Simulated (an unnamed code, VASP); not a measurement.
# PtSe2 in two plane-wave programs, part 2 of 2

Aim: how closely do two programs agree when they are given the same cell, functional and k mesh? The cell is taken from a series of runs on this material, whose earlier steps may have relaxed, scaled, displaced or heated it; both programs get it as it stands.

VASP 6.6.1 and the unnamed code.

So far: The starting structure; VASP: zone-centre phonons, PBE.

**3. The unnamed code: zone-centre phonons, PBE**

Level of this step: the unnamed code beside VASP: Kohn-Sham DFT, plane waves, PBE (unnamed code).

The unnamed code runs on its PAW soft_1 files.

The same cell, functional, mesh and smearing now go to the unnamed code, which takes its cutoff from its data sets.

input.yaml

```yaml
crystal:
  lattice:
    - [3.8174348897, 0.0, 0.0]
    - [-1.9087174449, 3.3059955918, 0.0]
    - [0.0, 0.0, 30.46]
  atoms:
    - { symbol: Pt, position: [0.3333333333, 0.6666666667, 0.3282994091] }
    - { symbol: Se, position: [0.6666666667, 0.3333333333, 0.372985957] }
    - { symbol: Se, position: [0.6666666667, 0.3333333333, 0.2836128612] }
  periodic: [true, true, false]
kpoints:
  mp_grid: { grid: [15, 15, 1] }
hamiltonian:
  xc: pbe
  pseudopotentials: { kind: paw, paw: { folder: soft_1 } }
scf:
  occupations: { method: methfessel_paxton, width: 0.2 }
output:
  eigenvalues: true
phonons:
  method: dfpt
```

Started as:

```sh
$ dft run input.yaml --threads 4 --pin off --max-ram 16384MiB --backend cpu --events-out ev --progress --plain --runs-dir out
```

Numbers of over 12 decimals in the logs are rounded to 6 here.

The program printed:

```text
Warning: crystal.symmetry: narrowed to the stabiliser of the run's FFT grids — unitary ops 12 → 6. A phonons.method: dfpt run fills in the rows of the dynamical matrix that it does not solve by its symmetry operations, which is exact only for operations that map its FFT grids onto themselves: filled in by any other, the frequencies could depend on the order in which like atoms are typed, or, by more than the grids' own error, on where the crystal sits among the grids' points. Excluded: 6 operations. The run can therefore solve more perturbations, solve them on more k-points, or both, and cost more. [rest of the remark cut]
Engine: dft, aarch64-unknown-linux-gnu
Pseudopotentials: kind: paw
Pseudopotential: Pt, paw, valence charge 18, recommended cutoff 420 eV (normal), soft_1/Pt.paw
Pseudopotential: Se, paw, valence charge 16, recommended cutoff 420 eV (normal), soft_1/Se.paw
Functional definition: PBE
  parameter kappa = 0.804
  parameter beta = 0.066725
  exchange = pbe_x(kappa = kappa, mu = beta*pi^2/3)
  correlation = pbe_c(beta = beta)
Crystal: 3 atoms, lattice volume = 384.418 Å³
Basis set: ecut = 420 eV, 7517 PW (Γ), exchange–correlation on 54×54×432 points (8 copies of the dense FFT grid, shifted against one another)
Bands: 30, of which v1, the nominal top of the filled ones, is band 25 counted from 1 (24 counted from 0)
Symmetry: 12 space group operations
k-points: 64 of 225 (irreducible under 2 space group operations, time reversal used)
Non-local potential: Pt, projectors of the file, l = 0: 3, l = 1: 2, l = 2: 2, l = 3: 1
Non-local potential: Se, projectors of the file, l = 0: 2, l = 1: 2, l = 2: 3, l = 3: 1
PAW form: soft (Blöchl's): semilocal exchange-correlation on the pseudo side does not see the compensation charge
PAW one-centre angular grid: Pt, 590 points (default); XC on 64 Gauss nodes
PAW one-centre angular grid: Se, 590 points (default); XC on 64 Gauss nodes
Initial density: superposition of atomic densities (neutral atoms: chi_scale 0, normalization atom)
Initial wavefunctions: pseudopotential atomic-orbital guess
Functional: x = pbe(κ = 0.804, μ = 0.219515), c = pbe(β = 0.066725)
SCF iter   1: F=—  HF=-23463.059671 eV  |F-HF|=—  |Δ(HF+E_count)|=         —  Δρ=2.48e-2  dr2=2.43e0  ethr=3.10e-3  ⟨swp⟩=11.1  Hψ=10870  notcnv=0
preconditioner: auto → LDOS  [metal: Δε(μ)=0.061 eV  Ē_g=8.652 eV  σ=0.200 eV  W_gap=0.26  n_scr=36 (ndim 8)  ℏωp=8.9 eV  f_vac=0.788  D(μ)=2.42/eV (n_scr^D=10)  β→1.0]
SCF iter   2: F=—  HF=-23462.682517 eV  |F-HF|=—  |Δ(HF+E_count)|=   3.77e-1  S|Δr|=    0.00e0  Δρ=7.65e-3  dr2=1.68e-1  ethr=3.10e-3  ⟨swp⟩=3.0  Hψ=4925  notcnv=0
SCF iter   3: F=—  HF=-23462.635144 eV  |F-HF|=—  |Δ(HF+E_count)|=   4.74e-2  S|Δr|=    0.00e0  Δρ=2.70e-3  dr2=3.41e-2  ethr=3.35e-4  ⟨swp⟩=3.0  Hψ=4617  notcnv=0
SCF iter   4: F=—  HF=-23462.626643 eV  |F-HF|=—  |Δ(HF+E_count)|=   8.50e-3  S|Δr|=    0.00e0  Δρ=8.58e-4  dr2=4.08e-3  ethr=6.83e-5  ⟨swp⟩=4.0  Hψ=4851  notcnv=0
SCF iter   5: F=—  HF=-23462.625931 eV  |F-HF|=—  |Δ(HF+E_count)|=   7.12e-4  S|Δr|=    0.00e0  Δρ=1.23e-4  dr2=6.69e-5  ethr=8.15e-6  ⟨swp⟩=2.9  Hψ=3421  notcnv=0
SCF iter   6: F=—  HF=-23462.625994 eV  |F-HF|=—  |Δ(HF+E_count)|=   6.33e-5  S|Δr|=    0.00e0  Δρ=3.39e-5  dr2=6.96e-6  ethr=1.34e-7  ⟨swp⟩=3.1  Hψ=4013  notcnv=0
SCF iter   7: F=—  HF=-23462.625988 eV  |F-HF|=—  |Δ(HF+E_count)|=   6.43e-6  S|Δr|=    0.00e0  Δρ=1.14e-5  dr2=2.27e-6  ethr=1.39e-8  ⟨swp⟩=3.9  Hψ=4402  notcnv=0
SCF iter   8: F=—  HF=-23462.626086 eV  |F-HF|=—  |Δ(HF+E_count)|=   9.86e-5  S|Δr|=    0.00e0  Δρ=4.40e-6  dr2=2.26e-7  ethr=4.55e-9  ⟨swp⟩=2.5  Hψ=3428  notcnv=0
SCF iter   9: F=—  HF=-23462.626087 eV  |F-HF|=—  |Δ(HF+E_count)|=   3.74e-7  S|Δr|=    0.00e0  Δρ=1.13e-6  dr2=6.34e-9  ethr=4.52e-10  ⟨swp⟩=3.7  Hψ=4096  notcnv=0
SCF iter  10: F=—  HF=-23462.626087 eV  |F-HF|=—  |Δ(HF+E_count)|=   3.98e-8  S|Δr|=    0.00e0  Δρ=2.21e-7  dr2=2.14e-10  ethr=1.27e-11  ⟨swp⟩=3.9  Hψ=4617  notcnv=0
SCF iter  11: F=—  HF=-23462.626087 eV  |F-HF|=—  |Δ(HF+E_count)|=   2.40e-9  S|Δr|=    0.00e0  Δρ=6.06e-8  dr2=1.38e-11  ethr=1.00e-12  ⟨swp⟩=2.6  Hψ=2964  notcnv=0
SCF iter  12: F=-23462.626087 eV  HF=-23462.626087 eV  |F-HF|=6.18e-11  |Δ(HF+E_count)|=  5.46e-10  S|Δr|=    0.00e0  Δρ=1.06e-8  dr2=6.08e-13  ethr=1.00e-12  ⟨swp⟩=14.4  Hψ=13202  notcnv=0
SCF 1 converged in 12 iterations: F = -23462.626087 eV  dr2 = 6.08e-13
  greatest PAW one-centre occupation: 1.000 electrons in one spin orbital (limit 2), on the Pt atom at site 0 (counted from 0), in its partial waves of l = 0
DFPT response loops at Γ: preconditioner auto → none (partly filled bands, converged f_vac=0.791); β = 0.50; Broyden in place of MSR1
SCF converged after 12 iterations
Stability not checked: this state was not tested for a lower state beside it, because cold or Methfessel-Paxton smearing, or corrected tetrahedra, fill the levels in a way that the test cannot read (fill_not_monotonic; see scf.lower_state_search)
Free energy (F): -23462.626087 eV
Harris-Foulkes:  -23462.626087 eV  (|F-HF|=6.18e-11)
Internal energy: -23462.622162 eV  (E = F + TS)
E sigma→0 (E₀):  -23462.625106 eV
Entropy (-TS):   -0.003925 eV (-1.308 meV/atom)
Fermi energy:    -4.489308 eV
Step filling:    the computed levels leave a gap of 0.0000 eV = 0.0 smearing widths at the electron count; against every level under it full and every level over it empty, smearing changes F+E_penalty+E_count by -1.688 meV and its σ→0 estimate by -0.707 meV
--- Per-component energies (eV) ---
  E_band       = -1834.462457
  E_kinetic    = 814.262643
  E_local      = -119428.710885  (includes V_loc(G=0)·N_el)
  E_nonlocal   = -502.611960
  E_hartree    = 59213.792868
  E_xc         = -399.874172
  E_vxc        = -448.546192  (∫ρ·V_xc dr)
  E_paw        = -13745.398818  (= ΣΔE_a)
  E_vpaw       = -696.442059  (= ΣTr[D̂ρ^β])
  E_aug_tail   = 0.000347  (compensation charges beyond the density's cutoff)
  E_ewald      = 50585.917815
  E_smearing   = -0.003925  (= −TS)
  E_closure    = 0.000000  (closes the sum)
  Σ components = -23462.626087   (vs F -23462.626087, Δ=0.00e0)
--- Band table (eV; the first three rows and the last of 64) ---
  k-point 0: bands = [... 21 lower, -6.7280, -5.3058, -4.1586, -4.1586, -3.9370, -3.9370, -2.7237, -0.4901, ... 1 higher]
  k-point 1: bands = [... 21 lower, -6.7829, -5.2733, -4.3077, -4.1870, -4.1133, -4.0380, -2.3997, -0.4384, ... 1 higher]
  k-point 2: bands = [... 21 lower, -6.9429, -5.2751, -4.6251, -4.5581, -4.3129, -3.9901, -1.7760, -0.2922, ... 1 higher]
  k-point 63: bands = [... 21 lower, -7.8254, -6.8691, -6.6916, -5.5933, -4.0376, -3.2918, -0.2741, 1.2210, ... 1 higher]
--- Phonons (Γ-DFPT): 6 representative perturbations + reference, on 64 of 225 k-points (Σ response iterations 35) ---
  ASR residual: 5.694e-5 → 0.000e0 eV/Å²; symmetrization residual: 1.251e-4 eV/Å²
  The last average, over the group as it would stand without the narrowing to the FFT grids, took up to 3.105e-6 eV/Å² of the zone centre's force constants
  ASR residual per site (eV/Å²): 5.69e-5 4.17e-5 4.89e-5
  Γ frequencies (cm⁻¹): 0.00 0.00 0.00 76.24 76.24 96.26 96.26 104.26 184.44
  non-analytic LO–TO correction: not included (Born effective charges unavailable; polar crystals: no LO–TO splitting at Γ)
```

Wall time 3.8 min (4 threads of Arm Neoverse V1, shared host); peak memory 2.5 GiB.

**4. Differences**

Known differences besides the potentials themselves: the unnamed code cuts the interaction across the vacuum, VASP repeats the sheet with a dipole correction (LDIPOL); the data sets hold 50 valence electrons in the unnamed code (on its PAW soft_1 files) and 22 in VASP; the cutoff is 420 eV in the unnamed code and 500 eV in VASP. Total energies have different zeros and are not compared.

Compared:

```csv
quantity,unnamed code,VASP,difference
frequency 1 of the sorted lists (cm⁻¹),0.0,-22.4,+22.4
```

That frequency is where the two lists differ most. Here are all the zone-centre modes by rising frequency (cm⁻¹; imaginary ones negative). Three are rigid translations and should lie at zero:

```csv
program,modes
unnamed code,"0.0, 0.0, 0.0, 76.2, 76.2, 96.3, 96.3, 104.3, 184.4"
VASP,"-22.4, -0.1, -0.1, 78.0, 78.0, 98.4, 98.4, 116.8, 185.6"
```

Not compared: the zone-centre modes one by one (VASP has an acoustic mode far from zero). Where the cell holds vacuum, a pressure given here is an average over it and none of the material.

**5. What came out**

```
difference in frequency 1 of the sorted lists (zone-centre phonons, PBE) : 22 cm⁻¹
```

The difference in frequency 1 of the sorted lists is 22 cm⁻¹ (zone-centre phonons, PBE). The data sets hold unlike numbers of valence electrons (50 in the unnamed code and 22 in VASP), so part of the differences may come from the potentials. What causes the difference of the zone-centre phonons, PBE pair stays open here. VASP runs on this material, other cells and data sets included, that failed, so that no pair exists: zone-centre phonons, PBE (timeout). Such differences can come from data sets, numerical settings and the points named under the comparisons, not from the functional's error against experiment.

**Rerun: the dipole correction in a response run**

The run discussed here is shown in an earlier part, not in this one.

The input of VASP's phonon run of PtSe2 at PBE with ENCUT = 500 combines linear response (IBRION = 8) with the dipole correction (LDIPOL). VASP doesn't warn of that, but in this version the combination can spoil the modes that move atoms along the normal. The modes show it: a free slab can be moved in any direction at no cost, so three of them must be zero, yet only two lie within 10 cm⁻¹ of zero.

The rerun leaves the dipole correction out. Changes to INCAR:

```diff
-LDIPOL = .TRUE.
-IDIPOL = 3
-DIPOL = 0.5 0.5 0.328
-LVHAR = .TRUE.
-KPAR = 2
+KPAR = 8
```

KPAR shares the k points among the ranks. The runs side by side:

| run | LDIPOL |
| --- | --- |
| first run | on |
| rerun | off |
| finite displacements | on |

The modes in cm⁻¹, with imaginary ones negative and each column sorted, so that a row need not be the same vibration throughout:

| no. | first run | rerun | finite displacements | unnamed code, unchanged |
| --- | --- | --- | --- | --- |
| 1 | -22.4 | -0.1 | -0.1 | 0.0 |
| 2 | -0.1 | -0.1 | -0.1 | 0.0 |
| 3 | -0.1 | -0.1 | 0.0 | 0.0 |
| 4 | 78.0 | 78.0 | 77.9 | 76.2 |
| 5 | 78.0 | 78.0 | 77.9 | 76.2 |
| 6 | 98.4 | 98.4 | 96.9 | 96.3 |
| 7 | 98.4 | 98.4 | 96.9 | 96.3 |
| 8 | 116.8 | 109.9 | 104.4 | 104.3 |
| 9 | 185.6 | 185.2 | 185.2 | 184.4 |

Finite displacements (IBRION = 6) are an independent check, and do work with the dipole correction. Row by row, the rerun and that check differ most at no. 8 (109.9 against 104.4 cm⁻¹). Where the two methods differ, the frequency stays in doubt. The first run was on 2 MPI ranks of Intel Xeon Platinum 8488C (Sapphire Rapids), shared host. The new runs used another build of VASP 6.6.1, on 8 MPI ranks of AMD EPYC (Zen 3) in a virtual machine, shared host.

Row by row, the first run and the rerun differ most at no. 1 (-22.4 against -0.1 cm⁻¹) and no. 8 (116.8 against 109.9 cm⁻¹). Row by row, the rerun and the unnamed code differ most at no. 8 (109.9 against 104.3 cm⁻¹). These values supersede the first ones. Other numbers and conclusions above still rest on the first settings, and may be off too.

[Lines on the potential files, build, host, timing and source positions are cut from VASP's logs without a mark.]

[Logs are printed without paths, hosts, clocks, repeated set-up lines and the standing remarks that a program may print on its own settings, such as how far it seeks lower states.]

[Hosts, paths, dates, database ids (printed as entryN), source tags and the programs' standing remarks are cut or masked in the printed files.]

[VASP runs that did not converge can be left out without a line of their own.]
